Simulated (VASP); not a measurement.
# InSb5 (P4/mmm) in VASP: a series of runs

InSb5 is run at these levels: PBE; tasks: single point, relaxation of cell and atoms.

Everything below comes from runs of VASP 6.6.1. Logs are shortened: lines on timing, memory, paths and dates and some standing lists are left out, and cuts for length are marked.

## (1) The cell of the first run

It takes space group P4/mmm (No. 123, tetragonal). Conventional cell: a = 3.377 Å, b = 3.377 Å, c = 14.503 Å, α = 90.00°, β = 90.00°, γ = 90.00°. In (site symmetry 4/mmm) has 4 In at 3.38 Å and 8 Sb at 3.46 Å within 4.4 Å. Sb (site symmetry 4mm) has 12 Sb at 3.36 to 3.38 Å within 4.4 Å. Sb (site symmetry 4mm) has 8 Sb at 3.36 to 3.38 Å and 4 In at 3.46 Å within 4.4 Å. Sb (site symmetry 4/mmm) has 12 Sb at 3.37 to 3.38 Å within 4.4 Å.

The cell was built from a structure type or drawn by symmetry, and may not be a known phase.

## (2) Single point, PBE

The input, INCAR:

```
  PREC = Accurate
  ENCUT = 520
  EDIFF = 1E-7
  ISMEAR = 0
  SIGMA = 0.1
  LREAL = F
  LASPH = T
  NELM = 80
  ALGO = Normal
  ISIF = 2
  LWAVE = F
  LCHARG = F
  GGA = PE
  NBANDS = 28
```

The input, KPOINTS:

```
Automatic mesh
0
Gamma
  6 6 2
```

The input, POSCAR:

```
InSb5
1.0
    3.3769822534      0.0000000000      0.0000000000
    0.0000000000      3.3769822534      0.0000000000
    0.0000000000      0.0000000000     14.5034454857
In Sb
1 5
Direct
    0.5000000000      0.5000000000      0.0000000000
    0.5000000000      0.5000000000      0.3364254174
    0.5000000000      0.5000000000      0.6635745826
    0.0000000000      0.0000000000      0.1730227093
    0.0000000000      0.0000000000      0.8269772907
    0.0000000000      0.0000000000      0.5000000000
```

Potentials or basis: VASP PAW PBE potentials, release 64 (In_d, Sb).

The run is started by

```bash
> cat potpaw_PBE.64/In_d/POTCAR potpaw_PBE.64/Sb/POTCAR > POTCAR
> mpirun -np 1 vasp_std > vasp.out
```

OUTCAR:

```text
PREC = Accurate
   ENCUT = 520
   EDIFF = 1E-7
   ISMEAR = 0
   LREAL = F
   LASPH = T
   NELM = 80
   ISIF = 2
   GGA = PE

 ion  position               nearest neighbor table
   1  0.500  0.500  0.000-   4 3.46   5 3.46   4 3.46   5 3.46   4 3.46   5 3.46   4 3.46   5 3.46

   2  0.500  0.500  0.336-   4 3.36   4 3.36   4 3.36   4 3.36   6 3.37   6 3.37   6 3.37   6 3.37

   3  0.500  0.500  0.664-   5 3.36   5 3.36   5 3.36   5 3.36   6 3.37   6 3.37   6 3.37   6 3.37

   4  0.000  0.000  0.173-   2 3.36   2 3.36   2 3.36   2 3.36   1 3.46   1 3.46   1 3.46   1 3.46

   5  0.000  0.000  0.827-   3 3.36   3 3.36   3 3.36   3 3.36   1 3.46   1 3.46   1 3.46   1 3.46

   6  0.000  0.000  0.500-   2 3.37   3 3.37   2 3.37   3 3.37   2 3.37   3 3.37   2 3.37   3 3.37

  LATTYP: Found a simple tetragonal cell.
 ALAT       =     3.3769822534
 C/A-ratio  =     4.2947947005

  Lattice vectors:

 A1 = (   3.3769822534,   0.0000000000,   0.0000000000)
 A2 = (   0.0000000000,   3.3769822534,   0.0000000000)
 A3 = (   0.0000000000,   0.0000000000,  14.5034454857)

Analysis of symmetry for initial positions (statically):
=====================================================================
 Subroutine PRICEL returns:
 Original cell was already a primitive cell.

 Routine SETGRP: Setting up the symmetry group for a
 simple tetragonal supercell.

 Subroutine GETGRP returns: Found 16 space group operations
 (whereof 16 operations were pure point group operations)
 out of a pool of 16 trial point group operations.

The static configuration has the point symmetry D_4h.

Analysis of symmetry for dynamics (positions and initial velocities):
=====================================================================
 Subroutine PRICEL returns:
 Original cell was already a primitive cell.

 Routine SETGRP: Setting up the symmetry group for a
 simple tetragonal supercell.

 Subroutine GETGRP returns: Found 16 space group operations
 (whereof 16 operations were pure point group operations)
 out of a pool of 16 trial point group operations.

The dynamic configuration has the point symmetry D_4h.

 Subroutine INISYM returns: Found 16 space group operations
 (whereof 16 operations are pure point group operations),
 and found     1 'primitive' translations

----------------------------------------------------------------------------------------

                                     Primitive cell

  volume of cell :     165.3974

  direct lattice vectors                    reciprocal lattice vectors
     3.376982253  0.000000000  0.000000000     0.296122373  0.000000000  0.000000000
     0.000000000  3.376982253  0.000000000     0.000000000  0.296122373  0.000000000
     0.000000000  0.000000000 14.503445486     0.000000000  0.000000000  0.068949134

  length of vectors
     3.376982253  3.376982253 14.503445486     0.296122373  0.296122373  0.068949134

  position of ions in fractional coordinates (direct lattice)
     0.500000000  0.500000000  0.000000000
     0.500000000  0.500000000  0.336425417
     0.500000000  0.500000000  0.663574583
     0.000000000  0.000000000  0.173022709
     0.000000000  0.000000000  0.826977291
     0.000000000  0.000000000  0.500000000

  ion indices of the primitive-cell ions
   primitive index   ion index
                 1           1
                 2           2
                 3           3
                 4           4
                 5           5
                 6           6

----------------------------------------------------------------------------------------

 KPOINTS: Automatic mesh

Automatic generation of k-mesh.
 Grid dimensions read from file:
 generate k-points for:    6    6    2

 Generating k-lattice:

  Cartesian coordinates                     Fractional coordinates (reciprocal lattice)
     0.049353729  0.000000000  0.000000000     0.166666667  0.000000000  0.000000000
     0.000000000  0.049353729  0.000000000     0.000000000  0.166666667  0.000000000
     0.000000000  0.000000000  0.034474567     0.000000000  0.000000000  0.500000000

  Length of vectors
     0.049353729  0.049353729  0.034474567

  Shift w.r.t. Gamma in fractional coordinates (k-lattice)
     0.000000000  0.000000000  0.000000000

 Subroutine IBZKPT returns following result:
 ===========================================

 Found     20 irreducible k-points:

 Following reciprocal coordinates:
            Coordinates               Weight
  0.000000  0.000000  0.000000      1.000000
  0.166667  0.000000  0.000000      4.000000
  0.333333  0.000000  0.000000      4.000000
  0.500000  0.000000  0.000000      2.000000
  0.166667  0.166667  0.000000      4.000000
  0.333333  0.166667  0.000000      8.000000
[... 12 lines left out ...]
  0.500000  0.333333  0.500000      4.000000
  0.500000  0.500000  0.500000      1.000000
   k-points           NKPTS =     20   k-points in BZ     NKDIM =     20   number of bands    NBANDS=     28
   number of dos      NEDOS =    301   number of ions     NIONS =      6
   total plane-waves  NPLWV =  84672
   dimension x,y,z NGX =    28 NGY =   28 NGZ =  108
   dimension x,y,z NGXF=    56 NGYF=   56 NGZF=  216
   ions per type =               1   5
   NGX,Y,Z   is equivalent  to a cutoff of  13.78, 13.78, 12.38 a.u.
   NGXF,Y,Z  is equivalent  to a cutoff of  27.57, 27.57, 24.76 a.u.
 SYSTEM =  unknown system
   PREC   = accura    normal or accurate (medium, high low for compatibility)
   ISTART =      0    job   : 0-new  1-cont  2-samecut
   ICHARG =      2    charge: 1-file 2-atom 10-const
   ISPIN  =      1    spin polarized calculation?
   LNONCOLLINEAR =      F non collinear calculations
   LSORBIT =      F    spin-orbit coupling
   LASPH  =      T    aspherical Exc in radial PAW
   ENCUT  =  520.0 eV  38.22 Ry    6.18 a.u.   6.28  6.28 26.97*2*pi/ulx,y,z
   NELM   =     80;   NELMIN=  2; NELMDL= -5     # of ELM steps
   EDIFF  = 0.1E-06   stopping-criterion for ELM
   LREAL  =      F    real-space projection
   EDIFFG = 0.1E-05   stopping-criterion for IOM
   NSW    =      0    number of steps for IOM
   IBRION =     -1    ionic relax: 0-MD 1-quasi-New 2-CG
   NFREE  =      0    steps in history (QN), initial steepest desc. (CG)
   ISIF   =      2    stress and relaxation
   ISYM   =      2    0-nonsym 1-usesym 2-fastsym
   POTIM  = 0.5000    time-step for ionic-motion
   TEBEG  =    0.0;   TEEND  =   0.0 temperature during run
   PSTRESS=    0.0 pullay stress
   NELECT =      38.0000    total number of electrons
   NUPDOWN=      -1.0000    fix difference up-down
   EMIN   =  10.00;   EMAX   =-10.00  energy-range for DOS
   EFERMI =   0.00;   METHOD = LEGACY
   ISMEAR =     0;   SIGMA  =   0.10  broadening in eV -4-tet -1-fermi 0-gaus
   EFERMI_NEDOS =   21; number of points for ismear=-14 and -15
   IALGO  =     38    algorithm
   IMIX   =      4    mixing-type and parameters
     AMIX     =   0.40;   BMIX     =  1.00
     AMIX_MAG =   1.60;   BMIX_MAG =  1.00
  volume/ion in A,a.u.               =      27.57       186.03
  Fermi-wavevector in a.u.,A,eV,Ry     =   1.002674  1.894779 13.678689  1.005355
  Thomas-Fermi vector in A             =   2.135177
   LORBIT       =      0    0 simple, 1 ext, 2 COOP (PROOUT), +10 PAW based schemes
   GGA     = PE    functional components
   LHFCALC =     F    Hartree Fock is set to
   AEXX    =    0.0000 exact exchange contribution
   IVDW    =     0    specifies the selected vdW correction
   LEPSILON=     F    determine dielectric tensor
   LRPA    =     F    only Hartree local field effects (RPA)
 non-spin polarized calculation
 Gauss-broadening in eV      SIGMA  =   0.10
  energy-cutoff  :      520.00
  volume of cell :      165.40
 maximum number of plane-waves:      4496
 NGX is ok and might be reduce to    28
   NGX = 13   NGY = 13   NGZ = 53

 number of electron      37.9999997 magnetization

 Free energy of the ion-electron system (eV)
  ---------------------------------------------------
  ext. energy  EPLUGINS =         0.00000000
  ---------------------------------------------------
  free energy    TOTEN  =       -21.88400712 eV

  energy without entropy =      -21.87352818  energy(sigma->0) =      -21.87876765

 E-fermi :   8.1192     XC(G=0): -10.1042

 val. band max:        8.0579833800   @ k =   0.5000   0.5000   0.5000
 cond. band min:       8.1722626459   @ k =   0.5000   0.3333   0.0000
 fundamental gap:      0.1142792659
 Fermi energy:         8.1191609091

 k-point     1 :       0.0000    0.0000    0.0000
  band No.  band energies     occupation
      1      -6.6030      2.00000
      2      -6.4710      2.00000
      3      -6.3340      2.00000
      4      -6.3340      2.00000
      5      -6.2851      2.00000
      6      -4.7017      2.00000
[... 20 lines left out ...]
     27      12.3900      0.00000
     28      12.7276      0.00000

 k-point     2 :       0.1667    0.0000    0.0000
  band No.  band energies     occupation
      1      -6.5620      2.00000
      2      -6.4409      2.00000
      3      -6.3712      2.00000
      4      -6.3311      2.00000
      5      -6.3077      2.00000
      6      -4.3414      2.00000
[... 20 lines left out ...]
     27      12.7611      0.00000
     28      13.0187      0.00000

 k-point     3 :       0.3333    0.0000    0.0000
  band No.  band energies     occupation
      1      -6.5191      2.00000
      2      -6.4413      2.00000
      3      -6.3523      2.00000
      4      -6.3418      2.00000
      5      -6.3253      2.00000
      6      -3.2816      2.00000
[... 20 lines left out ...]
     27      12.4926      0.00000
     28      12.9590      0.00000

 k-point     4 :       0.5000    0.0000    0.0000
  band No.  band energies     occupation
      1      -6.5079      2.00000
      2      -6.4747      2.00000
      3      -6.3744      2.00000
      4      -6.3225      2.00000
      5      -6.2822      2.00000
      6      -1.6741      2.00000
[... 20 lines left out ...]
     27      11.6501      0.00000
     28      11.8839      0.00000

 k-point     5 :       0.1667    0.1667    0.0000
  band No.  band energies     occupation
      1      -6.5050      2.00000
      2      -6.4260      2.00000
      3      -6.3727      2.00000
      4      -6.3596      2.00000
      5      -6.3337      2.00000
      6      -3.9816      2.00000
[... 20 lines left out ...]
     27      12.5591      0.00000
     28      13.7422      0.00000

 k-point     6 :       0.3333    0.1667    0.0000
  band No.  band energies     occupation
      1      -6.4504      2.00000
      2      -6.4335      2.00000
      3      -6.3853      2.00000
      4      -6.3559      2.00000
      5      -6.3362      2.00000
      6      -2.9251      2.00000
[... 339 lines left out ...]
      5      -6.2734      2.00000
      6      -1.3338      2.00000
[... 20 lines left out ...]
     27      11.1285      0.00000
     28      11.6874      0.00000

 k-point    18 :       0.3333    0.3333    0.5000
  band No.  band energies     occupation
      1      -6.4495      2.00000
      2      -6.4227      2.00000
      3      -6.4112      2.00000
      4      -6.3439      2.00000
      5      -6.2934      2.00000
      6      -1.8717      2.00000
[... 20 lines left out ...]
     27       9.8255      0.00000
     28      11.0353      0.00000

 k-point    19 :       0.5000    0.3333    0.5000
  band No.  band energies     occupation
      1      -6.4806      2.00000
      2      -6.4465      2.00000
      3      -6.4091      2.00000
      4      -6.3332      2.00000
      5      -6.2293      2.00000
      6      -0.3921      2.00000
[... 20 lines left out ...]
     27       9.8649      0.00000
     28      10.3416      0.00000

 k-point    20 :       0.5000    0.5000    0.5000
  band No.  band energies     occupation
      1      -6.5146      2.00000
      2      -6.4374      2.00000
      3      -6.4374      2.00000
      4      -6.3073      2.00000
      5      -6.1786      2.00000
      6       0.4453      2.00000
[... 20 lines left out ...]
     27       8.9729      0.00000
     28       8.9729      0.00000

------------------------ aborting loop because EDIFF is reached ----------------------------------------

  FORCE on cell =-STRESS in cart. coord.  units (eV):
  Direction    XX          YY          ZZ          XY          YZ          ZX
  --------------------------------------------------------------------------------------
  -------------------------------------------------------------------------------------
  Total       -0.2414804     -0.2414804     -0.1514580      0.0000000      0.0000000      0.0000000
  in kB       -2.3391800     -2.3391800     -1.4671481      0.0000000      0.0000000      0.0000000
  external PRESSURE =      -2.0485027 kB  Pullay stress =       0.0000000 kB

 VOLUME and BASIS-vectors are now :
 -----------------------------------------------------------------------------
  energy-cutoff  :      520.00
  volume of cell :      165.40
      direct lattice vectors                 reciprocal lattice vectors
     3.376982253  0.000000000  0.000000000     0.296122373  0.000000000  0.000000000
     0.000000000  3.376982253  0.000000000     0.000000000  0.296122373  0.000000000
     0.000000000  0.000000000 14.503445486     0.000000000  0.000000000  0.068949134

 POSITION                                       TOTAL-FORCE (eV/Angst)
 -----------------------------------------------------------------------------------
      1.68849      1.68849      0.00000         0.000000      0.000000      0.000000
      1.68849      1.68849      4.87933         0.000000      0.000000     -0.016312
      1.68849      1.68849      9.62412         0.000000     -0.000000      0.016312
      0.00000      0.00000      2.50943        -0.000000      0.000000      0.024664
      0.00000      0.00000     11.99402         0.000000      0.000000     -0.024664
      0.00000      0.00000      7.25172         0.000000      0.000000      0.000000
 -----------------------------------------------------------------------------------
    total drift:                                0.000000      0.000000     -0.000000

  FREE ENERGIE OF THE ION-ELECTRON SYSTEM (eV)
  ---------------------------------------------------
  free  energy   TOTEN  =       -21.8840071175 eV

  energy  without entropy=      -21.8735281845  energy(sigma->0) =      -21.87876765
```

It took 2 min on 1 thread of Intel Xeon Platinum 8259CL at 2.50GHz (Skylake/Cascade Lake), shared host; peak memory 0.31 GiB.

What came out:

```
Free energy            : -21.8840 eV
Pressure               : -0.2 GPa
Largest force          : 0.025 eV/Å
Band gap on the k mesh : zero (bands 19 and 20 overlap by 3.58 eV)
```

Forces on the atoms (eV/Å):
```
In   0.000  0.000  0.000
Sb   0.000  0.000 -0.016
Sb   0.000  0.000  0.016
Sb   0.000  0.000  0.025
Sb   0.000  0.000 -0.025
Sb   0.000  0.000  0.000
```

Stress tensor (GPa, compression positive):
```
-0.23  0.00  0.00
 0.00 -0.23  0.00
 0.00  0.00 -0.15
```

Caveat: spin-orbit coupling is left out, which moves the levels of the heavy elements.

(Continued in part 2 of 2.)

The «fundamental gap» in VASP's log is the distance between the sampled levels on either side of the Fermi energy, which even a metal has on a finite mesh.
